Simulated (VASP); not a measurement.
# AlN in VASP: a series of runs, part 3 of 3

VASP 6.6.1.

## (5) Work function, PBEsol

This run uses another cell than the first one, of 23.50 Å³/atom, 1.198 times its volume.

File INCAR:

```
ALGO = Normal
DIPOL = 0.5 0.5 0.500
EDIFF = 1E-7
ENCUT = 520
GGA = PS
IDIPOL = 3
ISIF = 2
ISMEAR = 0
KPAR = 8
LASPH = T
LCHARG = T
LDIPOL = T
LREAL = F
LVACPOTAV = T
LVHAR = T
LWAVE = F
NELM = 100
PREC = Accurate
SIGMA = 0.05
```

File KPOINTS:

```
k-points
0
Gamma
  8 6 1
```

File POSCAR:

```
AlN
1.0
    3.1130000000      0.0000000000      0.0000000000
    0.0000000000      4.9810000000      0.0000000000
    0.0000000000      0.0000000000     36.3783311067
Al N
12 12
Direct
    0.0000000001      0.0000000000      0.3023778075
    0.5000000000      0.5000000000      0.3270805816
    0.5000000001      0.0000000000      0.3764861297
    1.0000000000      0.5000000000      0.4011889038
    0.0000000001      0.0000000000      0.4505944519
    0.5000000000      0.5000000000      0.4752972259
    0.5000000001      0.0000000000      0.5247027741
    1.0000000000      0.5000000000      0.5494055481
    0.0000000001      0.0000000000      0.5988110962
    0.5000000000      0.5000000000      0.6235138703
    0.5000000001      0.0000000000      0.6729194184
    1.0000000000      0.5000000000      0.6976221925
    0.0000000001      0.3800000000      0.3023778075
    0.5000000000      0.8800000000      0.3270805816
    0.5000000001      0.3800000000      0.3764861297
    1.0000000000      0.8800000000      0.4011889038
    0.0000000001      0.3800000000      0.4505944519
    0.5000000000      0.8800000000      0.4752972259
    0.5000000001      0.3800000000      0.5247027741
    1.0000000000      0.8800000000      0.5494055481
    0.0000000001      0.3800000000      0.5988110962
    0.5000000000      0.8800000000      0.6235138703
    0.5000000001      0.3800000000      0.6729194184
    1.0000000000      0.8800000000      0.6976221925
```

Potentials or basis: VASP PAW PBE potentials, release 64 (Al, N).

On the command line:

```bash
cat potpaw_PBE.64/Al/POTCAR potpaw_PBE.64/N/POTCAR > POTCAR
mpirun -np 8 vasp_std > vasp.out
```

OUTCAR:

```text
EDIFF = 1E-7
   ENCUT = 520
   GGA = PS
   ISIF = 2
   ISMEAR = 0
   LASPH = T
   LREAL = F
   NELM = 100
   PREC = Accurate

 ion  position               nearest neighbor table
   1  0.000  0.000  0.302-  13 1.89  14 1.89  14 1.89   2 3.07   2 3.07   2 3.07   2 3.07   3 3.11
                             3 3.11
   2  0.500  0.500  0.327-  14 1.89  15 1.89  13 1.89  13 1.89   3 3.07   3 3.07   1 3.07   1 3.07
                             1 3.07   1 3.07   4 3.11   4 3.11
   3  0.500  0.000  0.376-  15 1.89  14 1.89  16 1.89  16 1.89   2 3.07   2 3.07   4 3.07   4 3.07
                             4 3.07   4 3.07   1 3.11   1 3.11   5 3.11   5 3.11
   4  0.000  0.500  0.401-  16 1.89  17 1.89  15 1.89  15 1.89   5 3.07   5 3.07   3 3.07   3 3.07
                             3 3.07   3 3.07   6 3.11   6 3.11   2 3.11   2 3.11
   5  0.000  0.000  0.451-  17 1.89  18 1.89  18 1.89  16 1.89   6 3.07   6 3.07   6 3.07   6 3.07
                             4 3.07   4 3.07   7 3.11   7 3.11   3 3.11   3 3.11
   6  0.500  0.500  0.475-  18 1.89  17 1.89  17 1.89  19 1.89   5 3.07   5 3.07   5 3.07   5 3.07
                             7 3.07   7 3.07   4 3.11   4 3.11   8 3.11   8 3.11
   7  0.500  0.000  0.525-  19 1.89  20 1.89  20 1.89  18 1.89   8 3.07   8 3.07   8 3.07   8 3.07
                             6 3.07   6 3.07   9 3.11   9 3.11   5 3.11   5 3.11
[... 1519 lines left out ...]
 [bands above 60 left out]

------------------------ aborting loop because EDIFF is reached ----------------------------------------

  FORCE on cell =-STRESS in cart. coord.  units (eV):
  Direction    XX          YY          ZZ          XY          YZ          ZX
  --------------------------------------------------------------------------------------
  -------------------------------------------------------------------------------------
  Total       -0.9845305     -7.3817052     -3.2036813      0.0000000      0.0000000      0.0000000
  in kB       -2.7964130    -20.9666403     -9.0995821      0.0000000      0.0000000      0.0000000
  external PRESSURE =     -10.9542118 kB  Pullay stress =       0.0000000 kB

 VOLUME and BASIS-vectors are now :
 -----------------------------------------------------------------------------
  energy-cutoff  :      520.00
  volume of cell :      564.08
      direct lattice vectors                 reciprocal lattice vectors
     3.113000000  0.000000000  0.000000000     0.321233537  0.000000000  0.000000000
     0.000000000  4.981000000  0.000000000     0.000000000  0.200762899  0.000000000
     0.000000000  0.000000000 36.378331107     0.000000000  0.000000000  0.027488892

 POSITION                                       TOTAL-FORCE (eV/Angst)
 -----------------------------------------------------------------------------------
      0.00000      0.00000     11.00000         0.000000      1.746325      1.920449
      1.55650      2.49050     11.89865         0.000000     -1.233274     -1.583753
      1.55650      0.00000     13.69594         0.000000      0.331331      0.205276
      0.00000      2.49050     14.59458         0.000000     -0.303070     -0.123310
      0.00000      0.00000     16.39187         0.000000     -0.076537      0.041143
      1.55650      2.49050     17.29052         0.000000     -0.151528     -0.025603
[... 16 lines left out ...]
      1.55650      1.89278     24.47969         0.000000     -0.188751      1.164569
      0.00000      4.38328     25.37833         0.000000     -0.719157     -0.400238
 -----------------------------------------------------------------------------------
    total drift:                               -0.000001     -0.001623     -0.000003

  FREE ENERGIE OF THE ION-ELECTRON SYSTEM (eV)
  ---------------------------------------------------
  free  energy   TOTEN  =      -182.3904750507 eV

  energy  without entropy=     -182.3904750507  energy(sigma->0) =     -182.39047505

 vacuum level on the upper side and lower side of the slab         5.209         5.209
```

OSZICAR:

```text
N       E                     dE             d eps       ncg     rms          rms(c)
DAV:   1     0.712259685733E+03    0.71226E+03   -0.39896E+04  2496   0.129E+03
DAV:   2    -0.813261774991E+02   -0.79359E+03   -0.76209E+03  3378   0.291E+02
DAV:   3    -0.207635008549E+03   -0.12631E+03   -0.12517E+03  3000   0.119E+02
[... 24 lines left out ...]
DAV:  28    -0.182390474417E+03   -0.38710E-06   -0.11922E-08  1686   0.343E-04    0.751E-05
DAV:  29    -0.182390474754E+03   -0.33630E-06   -0.97055E-09  1746   0.250E-04    0.435E-05
DAV:  30    -0.182390474905E+03   -0.15110E-06   -0.52335E-09  1811   0.148E-04    0.537E-05
DAV:  31    -0.182390475010E+03   -0.10514E-06   -0.29834E-09  1759   0.144E-04    0.262E-05
DAV:  32    -0.182390475051E+03   -0.40809E-07   -0.23085E-09  1697   0.146E-04
   1 F= -.18239048E+03 E0= -.18239048E+03  d E =-.232955E-11
```

Run time: 4.9 min. Hardware: 8 MPI ranks of Intel Xeon Platinum 8488C (Sapphire Rapids), shared host; peak memory 0.86 GiB.

Results:

| Property | Result |
| --- | --- |
| Free energy | -182.3905 eV |
| Largest force | 2.596 eV/Å |
| Band gap on the k mesh | 1.50 eV, indirect (least direct gap 1.53 eV) |
| Ionisation potential of the upper face | 5.02 eV |

Forces on the atoms (eV/Å):
```
Al   0.000  1.746  1.920
Al   0.000 -1.233 -1.584
Al   0.000  0.331  0.205
Al   0.000 -0.303 -0.123
Al   0.000 -0.077  0.041
Al   0.000 -0.152 -0.026
Al   0.000 -0.152  0.026
Al   0.000 -0.077 -0.041
Al   0.000 -0.303  0.123
Al   0.000  0.331 -0.205
Al   0.000 -1.233  1.584
Al   0.000  1.746 -1.920
N    0.000 -0.719  0.400
N    0.000 -0.189 -1.165
N    0.000  0.223  0.493
N    0.000  0.109 -0.197
N    0.000  0.134  0.077
N    0.000  0.129 -0.044
N    0.000  0.129  0.044
N    0.000  0.134 -0.077
N    0.000  0.109  0.197
N    0.000  0.223 -0.493
N    0.000 -0.189  1.165
N    0.000 -0.719 -0.400
```

Caveat: the PAW data sets were made with another functional, which shifts forces and pressure a little.

## (6) Overview

| cell | vacuum (Å) | gap on the mesh (eV) | largest force (eV/Å) |
| --- | --- | --- | --- |
| Pmc2_1, 19.63 Å³/atom | - | 1.50 | 2.60 |
| Pmc2_1, 12.52 Å³/atom | 5 | 1.41 | 2.52 |
| Pmc2_1, 15.75 Å³/atom | 10 | 1.50 | 2.60 |
| Pmc2_1, 23.5 Å³/atom | 22 | 1.50 | 2.60 |

Alike in all rows: task work function; level PBEsol; potentials or basis VASP PAW PBE potentials, release 64 (Al, N); no spin polarisation; k mesh 8 × 6 × 1; cutoff (eV) 520; smearing gaussian 0.05 eV.

Without relaxation the gap runs from 1.41 eV (PBEsol) to 1.50 eV (PBEsol).

Caveats: the PAW data sets were made with another functional, which shifts forces and pressure a little.

Total energies depend on the potentials used, so only differences within one code and one set of settings carry meaning.

Refining the calculation:

The output of one of the VASP runs behind these results (AlN, PBEsol, 8×6×1 mesh; its input isn't in this part, but step 6 uses its results) holds a warning:

```
The minimum charge density times volume of the cell along the axis
of the dipole correction is larger 1E-1, which could mean that your
workfunction is not accurate as there is no field free region in
your cell. Please consider either increasing the size of your cell
along the dipole correction (vacuum dimension) or perhaps
increasing the precision of your calculation.
```

The vacuum is too thin. The density hasn't died away where the dipole correction puts its step in the potential, so the correction isn't reliable.

The run was repeated with 8 Å more vacuum around the slab, and nothing else changed.

The warning no longer appears.

|  | first run | second run |
| --- | --- | --- |
| gap on the k mesh (eV) | 1.41 | 1.50 |
| energy per atom, σ → 0 (eV) | -7.6029 | -7.5996 |
| largest force on an atom, counting any that are held fixed (eV/Å) | 2.516 | 2.596 |

With the change the largest force rises by 0.080 eV/Å and the gap rises by 0.09 eV. As far as this setting goes, the second run's values are the better ones. The other settings are as before, and weren't tested. A separate warning, that VASP found no points to average the vacuum level over, does appear in that run's output, so the level should be checked against the potential. The second run is a new one, and none of those above.

Both runs used VASP 6.6.1, the later one in a build with local bug fixes that don't change this comparison. The second took 12 min on one core of an Intel Xeon 6975P-C, on a shared host.
